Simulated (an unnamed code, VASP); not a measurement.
# Cross-check of GaCuSe2 between VASP and the unnamed code

One calculation is typed for both programs; each brings its own data sets. How far apart do they land? The cell is taken from a series of runs on this material, whose earlier steps may have relaxed, scaled, displaced or heated it; both programs get it as it stands.

Main program and level: unnamed code; plane waves, with VASP 6.6.1 beside it; PBE, DFT+U.

In doubt: one-shot GW on d or f shells is unsure (step 3), so the values of those runs are not to be relied on.

## Step 1: The starting structure

The structure is tetragonal, space group I-42d (No. 122). The conventional cell has a = 5.619 Å, b = 5.619 Å, c = 11.026 Å, α = 90.00°, β = 90.00°, γ = 90.00°. Nearest to Ga lie 4 Se at 2.42 Å. Nearest to Cu lie 4 Se at 2.42 Å. Nearest to Se lie 2 Ga at 2.42 Å and 2 Cu at 2.42 Å. Farther neighbours and most contacts between anions are not listed.

Structure file:

```cif
data_structure
_symmetry_space_group_name_H-M 'P 1'
_symmetry_Int_Tables_number 1
_cell_length_a 6.7956
_cell_length_b 6.7956
_cell_length_c 6.7956
_cell_angle_alpha 131.158
_cell_angle_beta 131.158
_cell_angle_gamma 71.562
_cell_volume 174.07
loop_
_atom_site_label
_atom_site_type_symbol
_atom_site_fract_x
_atom_site_fract_y
_atom_site_fract_z
_atom_site_occupancy
Ga1 Ga 0.50000 0.50000 0.00000 1
Ga2 Ga 0.25000 0.75000 0.50000 1
Cu3 Cu 0.00000 0.00000 0.00000 1
Cu4 Cu 0.75000 0.25000 0.50000 1
Se5 Se 0.37500 0.37562 0.50062 1
Se6 Se 0.62438 0.12500 0.99938 1
Se7 Se 0.87500 0.87438 0.49938 1
Se8 Se 0.12562 0.62500 0.00062 1
```

## Step 2: VASP: G0W0 gap, PBE, DFT+U

Quasiparticle shifts depend on high empty states and on the cores, so they are the hardest test of two PAW sets.

Lines of VASP's logs that name or quote its potential files are left out.

The run reads the wave functions of an earlier VASP run, which isn't shown here.

Contents of INCAR:

```
SYSTEM = GaCuSe2
PREC = Accurate
ENCUT = 500
ISMEAR = 0
SIGMA = 0.01
LREAL = .FALSE.
GGA = PE
NBANDS = 784
LASPH = .TRUE.
LMAXMIX = 4
ALGO = EVGW0
NELMGW = 1
ENCUTGW = 150
NOMEGA = 64
PRECFOCK = Fast
NBANDSGW = 64
LWAVE = .FALSE.
LCHARG = .FALSE.
```

Contents of POSCAR:

```
GaCuSe2
1.0
   -2.8095500000      2.8095500000      5.5130000000
    2.8095500000     -2.8095500000      5.5130000000
    2.8095500000      2.8095500000     -5.5130000000
Ga Cu Se
2 2 4
Direct
    0.5000000000      0.5000000000      0.0000000000
    0.2500000000      0.7500000000      0.5000000000
    0.0000000000      0.0000000000      0.0000000000
    0.7500000000      0.2500000000      0.5000000000
    0.3750000000      0.3756200000      0.5006200000
    0.6243800000      0.1250000000      0.9993800000
    0.8750000000      0.8743800000      0.4993800000
    0.1256200000      0.6250000000      0.0006200000
```

Contents of KPOINTS:

```
Automatic mesh
0
Gamma
4 4 4
0 0 0
```

Potentials, in the order of the species: Ga_d_GW, Cu_sv_GW and Se_GW (PBE family, release 64).

On the command line:

```sh
mpirun -np 16 vasp_std
```

Numbers of over 12 decimals in the logs are rounded to 6 here.

Output:

```text
[banner, memory and clock lines left out]
running   16 mpi-ranks, on    1 nodes
 distrk:  each k-point on   16 cores,    1 groups
 distr:  one band on    1 cores,   16 groups

 POSCAR found type information on POSCAR GaCuSe
 POSCAR found :  3 types and       8 ions
|                                                                             |
|           W    W    AA    RRRRR   N    N  II  N    N   GGGG   !!!           |
|           W    W   A  A   R    R  NN   N  II  NN   N  G    G  !!!           |
|           W    W  A    A  R    R  N N  N  II  N N  N  G       !!!           |
|           W WW W  AAAAAA  RRRRR   N  N N  II  N  N N  G  GGG   !            |
|           WW  WW  A    A  R   R   N   NN  II  N   NN  G    G                |
|           W    W  A    A  R    R  N    N  II  N    N   GGGG   !!!           |
|                                                                             |
|     For optimal performance we recommend to set                             |
|       NCORE = 2 up to number-of-cores-per-socket                            |
|     NCORE specifies how many cores store one orbital (NPAR=cpu/NCORE).      |
|     This setting can greatly improve the performance of VASP for DFT.       |
|     The default, NCORE=1 might be grossly inefficient on modern             |
|     multi-core architectures or massively parallel machines. Do your [...]  |
|     Unfortunately you need to use the default for GW and RPA                |
|     calculations (for HF NCORE is supported but not extensively tested      |
|     yet).                                                                   |
|                                                                             |

|                                                                             |
|           W    W    AA    RRRRR   N    N  II  N    N   GGGG   !!!           |
|           W    W   A  A   R    R  NN   N  II  NN   N  G    G  !!!           |
|           W    W  A    A  R    R  N N  N  II  N N  N  G       !!!           |
|           W WW W  AAAAAA  RRRRR   N  N N  II  N  N N  G  GGG   !            |
|           WW  WW  A    A  R   R   N   NN  II  N   NN  G    G                |
|           W    W  A    A  R    R  N    N  II  N    N   GGGG   !!!           |
|                                                                             |
|     The default for ENCUTGWSOFT is different in this version of VASP.       |
|     please manually set ENCUTGWSOFT =150 in the INCAR file.                 |
|                                                                             |

 LDA part: xc-table for (Slater+PW92), standard interpolation
 found WAVECAR, reading the header
 POSCAR, INCAR and KPOINTS ok, starting setup
 FFT: planning ... GRIDC
 FFT: planning ... GRID_SOFT
 FFT: planning ... GRID
 reading WAVECAR
 the WAVECAR file was read successfully
 initial charge from wavefunction

 The Fermi energy was updated, please check that it is located mid-gap
 values below the HOMO (VB) or above the LUMO (CB) will cause erroneous energies
 E-fermi :   4.1049

 calculate exact exchange contribution
 the WAVEDER file was read successfully
|                                                                             |
|           W    W    AA    RRRRR   N    N  II  N    N   GGGG   !!!           |
|           W    W   A  A   R    R  NN   N  II  NN   N  G    G  !!!           |
|           W    W  A    A  R    R  N N  N  II  N N  N  G       !!!           |
|           W WW W  AAAAAA  RRRRR   N  N N  II  N  N N  G  GGG   !            |
|           WW  WW  A    A  R   R   N   NN  II  N   NN  G    G                |
|           W    W  A    A  R    R  N    N  II  N    N   GGGG   !!!           |
|                                                                             |
|     Automatic setting of frequency mesh for GW failed. Frequency mesh       |
|     properly not suitable for determining QP energies. Consider             |
|     increasing number of kpoints.                                           |
|                                                                             |

energies w=
    0.000    0.000    1.208    0.000    2.414    0.000    3.615    0.000
    4.808    0.000    5.991    0.000    7.163    0.000    8.322    0.000
    9.467    0.000   10.597    0.000   11.712    0.000   12.812    0.000
   13.897    0.000   14.967    0.000   16.025    0.000   17.070    0.000
   18.103    0.000   19.127    0.000   20.143    0.000   21.153    0.000
   22.158    0.000   23.160    0.000   24.161    0.000   25.165    0.000
   26.172    0.000   27.185    0.000   28.208    0.000   29.241    0.000
   30.290    0.000   31.355    0.000   32.442    0.000   33.553    0.000
   34.693    0.000   35.866    0.000   37.076    0.000   38.330    0.000
   39.633    0.000   40.991    0.000   42.413    0.000   43.908    0.000
   45.484    0.000   47.153    0.000   48.930    0.000   50.828    0.000
   52.867    0.000   55.068    0.000   57.457    0.000   60.064    0.000
   62.927    0.000   66.093    0.000   69.618    0.000   73.574    0.000
   78.051    0.000   83.166    0.000   89.074    0.000   95.980    0.000
  104.162    0.000  114.016    0.000  126.111    0.000  141.303    0.000
  160.945    0.000  187.298    0.000  224.459    0.000  280.690    0.000
 responsefunction array rank=     736
 LDA part: xc-table for (Slater+PW92), standard interpolation

 allocating   4 responsefunctions rank=   736
 shmem allocating  64 responsefunctions rank=   736
 response function shared by NCSHMEM nodes    1
 Doing            4  frequencies on each core in blocks of           64
NQ=   1    0.0000    0.0000    0.0000,
|.........|.........|.........|.........|.........|.........|.........|.........
 performed       5472000 updates of chi_q(r,r)
 total number of BLAS operations      23137.97 Gflops
NQ=   2    0.2500    0.0000    0.0000,
|.........|.........|.........|.........|.........|.........|.........|.........
 performed      15259000 updates of chi_q(r,r)
 total number of BLAS operations      64749.34 Gflops
NQ=   3    0.5000    0.0000    0.0000,
|.........|.........|.........|.........|.........|.........|.........|.........
 performed      23340000 updates of chi_q(r,r)
 total number of BLAS operations      99391.04 Gflops
NQ=   4    0.2500    0.2500    0.0000,
|.........|.........|.........|.........|.........|.........|.........|.........
 performed      32324000 updates of chi_q(r,r)
 total number of BLAS operations     137379.91 Gflops
NQ=   5    0.5000    0.2500    0.0000,
|.........|.........|.........|.........|.........|.........|.........|.........
 performed      42914000 updates of chi_q(r,r)
 total number of BLAS operations     181788.97 Gflops
NQ=   6   -0.2500    0.2500    0.0000,
|.........|.........|.........|.........|.........|.........|.........|.........
 performed      51095000 updates of chi_q(r,r)
 total number of BLAS operations     215720.37 Gflops
NQ=   7    0.5000    0.5000    0.0000,
|.........|.........|.........|.........|.........|.........|.........|.........
 performed      57570000 updates of chi_q(r,r)
 total number of BLAS operations     242279.13 Gflops
NQ=   8    0.2500    0.2500    0.2500,
|.........|.........|.........|.........|.........|.........|.........|.........
 performed      63343000 updates of chi_q(r,r)
 total number of BLAS operations     266488.98 Gflops
NQ=   9   -0.2500    0.2500    0.2500,
|.........|.........|.........|.........|.........|.........|.........|.........
 performed      71524000 updates of chi_q(r,r)
 total number of BLAS operations     300609.15 Gflops
NQ=  10    0.5000    0.5000    0.2500,
|.........|.........|.........|.........|.........|.........|.........|.........
 performed      79705000 updates of chi_q(r,r)
 total number of BLAS operations     335108.42 Gflops
NQ=  11   -0.2500    0.5000    0.2500,
|.........|.........|.........|.........|.........|.........|.........|.........
 performed      89492000 updates of chi_q(r,r)
 total number of BLAS operations     376605.71 Gflops
NQ=  12   -0.2500   -0.2500    0.2500,
|.........|.........|.........|.........|.........|.........|.........|.........
 performed      96068000 updates of chi_q(r,r)
 total number of BLAS operations     404411.11 Gflops
NQ=  13    0.5000    0.5000    0.5000,
|.........|.........|.........|.........|.........|.........|.........|.........
 performed     101540000 updates of chi_q(r,r)
 total number of BLAS operations     428125.50 Gflops
 resolving degeneracies of screened two electron integrals

 calculate QP shifts <psi_nk| G(iteration)W_0 |psi_nk>: iteration 1
 entering main loop
```

OUTCAR, selected parts (step 2):

```text
ion  position               nearest neighbor table
   1  0.500  0.500  0.000-   7 2.42   8 2.42   5 2.42   6 2.42
   2  0.250  0.750  0.500-   5 2.42   6 2.42   8 2.42   7 2.42
   3  0.000  0.000  0.000-   6 2.42   8 2.42   7 2.42   5 2.42
   4  0.750  0.250  0.500-   5 2.42   7 2.42   6 2.42   8 2.42
   5  0.375  0.376  0.501-   2 2.42   1 2.42   4 2.42   3 2.42
   6  0.624  0.125  0.999-   2 2.42   1 2.42   4 2.42   3 2.42
   7  0.875  0.874  0.499-   1 2.42   2 2.42   3 2.42   4 2.42
   8  0.126  0.625  0.001-   1 2.42   2 2.42   3 2.42   4 2.42

  LATTYP: Found a body centered tetragonal cell.
 ALAT       =     5.6191000000
 C/A-ratio  =     1.9622359453

 Subroutine GETGRP returns: Found  8 space group operations
 (whereof  4 operations were pure point group operations)

The static configuration has the point symmetry S_4 .
 The point group associated with its full space group is D_2d.

 Found     13 irreducible k-points:

   k-points           NKPTS =     13   k-points in BZ     NKDIM =     64   number of bands    NBANDS=    784

   dimension x,y,z NGX =    50 NGY =   50 NGZ =   50
   dimension x,y,z NGXF=   100 NGYF=  100 NGZF=  100

   ENCUT  =  500.0 eV  36.75 Ry    6.06 a.u.  12.39 12.39 12.39*2*pi/ulx,y,z

   NELECT =      88.0000    total number of electrons

  energy-cutoff  :      500.00
  volume of cell :      174.07
      direct lattice vectors                 reciprocal lattice vectors
    -2.809550000  2.809550000  5.513000000     0.000000000  0.177964443  0.090694722
     2.809550000 -2.809550000  5.513000000     0.177964443  0.000000000  0.090694722
     2.809550000  2.809550000 -5.513000000     0.177964443  0.177964443  0.000000000

 k-points in reciprocal lattice and weights: Automatic mesh
   0.00000000  0.00000000  0.00000000       0.016
   0.25000000  0.00000000  0.00000000       0.125
   0.50000000  0.00000000  0.00000000       0.062
   0.25000000  0.25000000  0.00000000       0.125
   0.50000000  0.25000000  0.00000000       0.250
  -0.25000000  0.25000000  0.00000000       0.062
   0.50000000  0.50000000  0.00000000       0.031
   0.25000000  0.25000000  0.25000000       0.031
  -0.25000000  0.25000000  0.25000000       0.062
   0.50000000  0.50000000  0.25000000       0.062
  -0.25000000  0.50000000  0.25000000       0.125
  -0.25000000 -0.25000000  0.25000000       0.031
   0.50000000  0.50000000  0.50000000       0.016

 E-fermi :   4.1049

 QP shifts <psi_nk| G(iteration)W_0 |psi_nk>: iteration 1
 for sc-GW calculations column KS-energies equals QP-energies in previous step
 and V_xc(KS)=  KS-energies - (<T + V_ion + V_H > + <T+V_H+V_ion>^1  + <V_x>^1)
 k-point   1 :       0.0000    0.0000    0.0000
  band No.  KS-energies  QP-energies   sigma(KS)   V_xc(KS)     V^pw_x(r,r')   Z            occupation Imag(sigma)
    ...
     41       2.4623       1.7468     -28.3496     -27.3130     -35.6510       0.6902       2.0000       0.9031
     42       3.8488       3.2183     -21.9648     -21.1121     -25.8929       0.7394       2.0000       0.4960
     43       3.8488       3.2183     -21.9648     -21.1121     -25.8929       0.7394       2.0000       0.4960
     44       3.9789       3.3324     -22.2710     -21.3958     -26.2972       0.7388       2.0000       0.5021
     45       4.2309       4.6235     -10.9332     -11.4236      -7.7204       0.8004       0.0000      -0.2636
     46       5.8785       6.0546     -10.5892     -10.8091      -7.4795       0.8006       0.0000      -0.3288
     47       6.2660       6.6508     -12.5447     -13.0320      -9.4295       0.7895       0.0000      -0.3406
     48       7.9854       8.3476     -10.1828     -10.6377      -6.0696       0.7965       0.0000      -0.4599
    ...

 k-point   2 :       0.2500    0.0000    0.0000
  band No.  KS-energies  QP-energies   sigma(KS)   V_xc(KS)     V^pw_x(r,r')   Z            occupation Imag(sigma)
    ...
     41       2.5627       1.8531     -26.6837     -25.6711     -33.2607       0.7007       2.0000       0.8303
     42       2.9354       2.3083     -25.2792     -24.3978     -31.0006       0.7115       2.0000       0.7231
     43       3.3742       2.7073     -22.5846     -21.6723     -27.0970       0.7310       2.0000       0.5797
     44       3.7442       3.0772     -22.4307     -21.5234     -26.7094       0.7351       2.0000       0.5389
     45       5.6017       5.9718     -12.3285     -12.7970      -9.3090       0.7899       0.0000      -0.2902
     46       6.5573       6.9801     -12.0409     -12.5761      -8.6728       0.7900       0.0000      -0.3708
     47       6.8157       7.0448     -10.4594     -10.7457      -7.0142       0.8001       0.0000      -0.3763
     48       7.3235       7.6663     -10.5774     -11.0067      -6.7928       0.7985       0.0000      -0.4077
    ...

 k-point   3 :       0.5000    0.0000    0.0000
  band No.  KS-energies  QP-energies   sigma(KS)   V_xc(KS)     V^pw_x(r,r')   Z            occupation Imag(sigma)
    ...
     41       2.6465       1.9423     -24.3212     -23.3362     -29.9099       0.7150       2.0000       0.7311
     42       2.7764       2.0761     -25.8640     -24.8719     -32.1270       0.7059       2.0000       0.7918
     43       2.8958       2.1837     -25.1389     -24.1376     -31.0028       0.7111       2.0000       0.7446
     44       3.4382       2.7353     -23.0694     -22.1042     -27.8826       0.7282       2.0000       0.6109
     45       6.1959       6.6864     -11.9487     -12.5705      -8.4576       0.7889       0.0000      -0.3617
     46       6.5804       7.0656     -11.3542     -11.9673      -7.6574       0.7916       0.0000      -0.3949
     47       7.2217       7.5129      -9.8045     -10.1682      -5.9070       0.8007       0.0000      -0.4174
     48       8.1164       8.5640     -10.6478     -11.2112      -6.4230       0.7946       0.0000      -0.4716
    ...

 k-point   4 :       0.2500    0.2500    0.0000
  band No.  KS-energies  QP-energies   sigma(KS)   V_xc(KS)     V^pw_x(r,r')   Z            occupation Imag(sigma)
    ...
     41       2.6658       1.9366     -25.6039     -24.5728     -31.8306       0.7072       2.0000       0.8037
     42       2.8898       2.1735     -25.2847     -24.2755     -31.2412       0.7098       2.0000       0.7521
     43       3.5243       2.8490     -22.8462     -21.9218     -27.3944       0.7304       2.0000       0.5733
     44       3.5712       2.8865     -22.7533     -21.8175     -27.2811       0.7316       2.0000       0.5728
     45       5.3519       5.7536     -11.2603     -11.7656      -7.9392       0.7949       0.0000      -0.3118
     46       6.1228       6.5118     -11.9819     -12.4736      -8.7669       0.7911       0.0000      -0.3427
     47       6.8330       7.1240     -10.2698     -10.6331      -6.5766       0.8010       0.0000      -0.3839
     48       7.0101       7.2810     -10.0964     -10.4344      -6.3817       0.8015       0.0000      -0.3903
    ...

[... 4 further parts left out ...]
```

This run has no spin polarisation, so a moment on Cu, if there is one, isn't seen.

## Rerun on a finer frequency grid

The log of VASP's run of step 2 holds a warning that should have been acted on:

```text
 -----------------------------------------------------------------------------
|                                                                             |
|           W    W    AA    RRRRR   N    N  II  N    N   GGGG   !!!           |
|           W    W   A  A   R    R  NN   N  II  NN   N  G    G  !!!           |
|           W    W  A    A  R    R  N N  N  II  N N  N  G       !!!           |
|           W WW W  AAAAAA  RRRRR   N  N N  II  N  N N  G  GGG   !            |
|           WW  WW  A    A  R   R   N   NN  II  N   NN  G    G                |
|           W    W  A    A  R    R  N    N  II  N    N   GGGG   !!!           |
|                                                                             |
|     Automatic setting of frequency mesh for GW failed. Frequency mesh       |
|     properly not suitable for determining QP energies. Consider             |
|     increasing number of kpoints.                                           |
|                                                                             |
 -----------------------------------------------------------------------------
```

NOMEGA = 64 has to cover frequencies up to 281 eV, and near 10 eV its points are 1.13 eV apart. Its first step, 1.21 eV, is too large beside a starting gap of 0.25 eV. The warning suggests more k points, but the grid itself can be refined on the same mesh. Unless CSHIFT is set, fewer frequencies also mean a wider broadening of the response, and a wide broadening shifts the quasiparticle levels.

The cure is more frequencies, with the end of the grid's dense part (OMEGAMAX) set by hand. CSHIFT is fixed as well, or the broadening would change with every grid. After a fresh ground state and empty bands, the GW step runs with these changes:

```diff
-NOMEGA = 64
+NOMEGA = 384
+MAXMEM = 1400
+OMEGAMAX = 30
+CSHIFT = 0.2
```

MAXMEM only caps each rank's memory. Started by `mpirun -np 28 vasp_std`, it gives these band edges in OUTCAR:

```text
 k-point   1 :       0.0000    0.0000    0.0000
  band No.  KS-energies  QP-energies   sigma(KS)   V_xc(KS)     V^pw_x(r,r')   Z            occupation Imag(sigma)
    ...
     44       3.9788       3.5925     -21.9655     -21.3961     -26.2967       0.6783       2.0000       0.0647
     45       4.2309       4.4288     -11.1577     -11.4236      -7.7203       0.7442       0.0000      -0.0537
```

The series that tests it:

| run | NOMEGA | OMEGAMAX (eV) | CSHIFT (eV) | spacing near 10 eV (eV) | grid warning | gap (eV) |
| --- | --- | --- | --- | --- | --- | --- |
| first run | 64 | default | default | 1.13 | yes | 1.291 |
| the same again | 64 | default | default | 1.13 | yes | 1.291 |
| test | 192 | 30 | 0.4 | 0.12 | yes | 0.909 |
| test | 192 | 30 | 0.2 | 0.12 | yes | 0.838 |
| rerun | 384 | 30 | 0.2 | 0.09 | no | 0.836 |
| test | 384 | 30 | 0.1 | 0.09 | no | 0.803 |

Doubling the grid from 192 to 384 points moves the gap by 2 meV, and the warning is gone. Halving the broadening from 0.4 to 0.2 eV moves it by 71 meV, and halving it again by 34 meV. So the frequency integration is still uncertain by about 0.07 eV. Differences are taken before rounding. The first run was on 16 MPI ranks of Intel Xeon Platinum 8488C (Sapphire Rapids), shared host. The new runs used another build of VASP 6.6.1, on 28 MPI ranks of AMD EPYC (Zen 4) in a virtual machine, shared host.

The quasiparticle gap on this mesh is 0.84 eV, not 1.29 eV: the first grid put it 0.45 eV (54 %) too high. Any other number that rests on VASP's first quasiparticle levels is still that of the coarse grid. The reruns keep the bands, response cutoff and k mesh of the first, so they say nothing about convergence in those.

(Continued in part 2 of 2.)

[Lines on the potential files, build, host, timing and source positions are cut from VASP's logs without a mark.]

[Logs are printed without paths, hosts, clocks, repeated set-up lines and the standing remarks that a program may print on its own settings, such as how far it seeks lower states.]

[Hosts, paths, dates, database ids (printed as entryN), source tags and the programs' standing remarks are cut or masked in the printed files.]

[VASP runs that did not converge can be left out without a line of their own.]
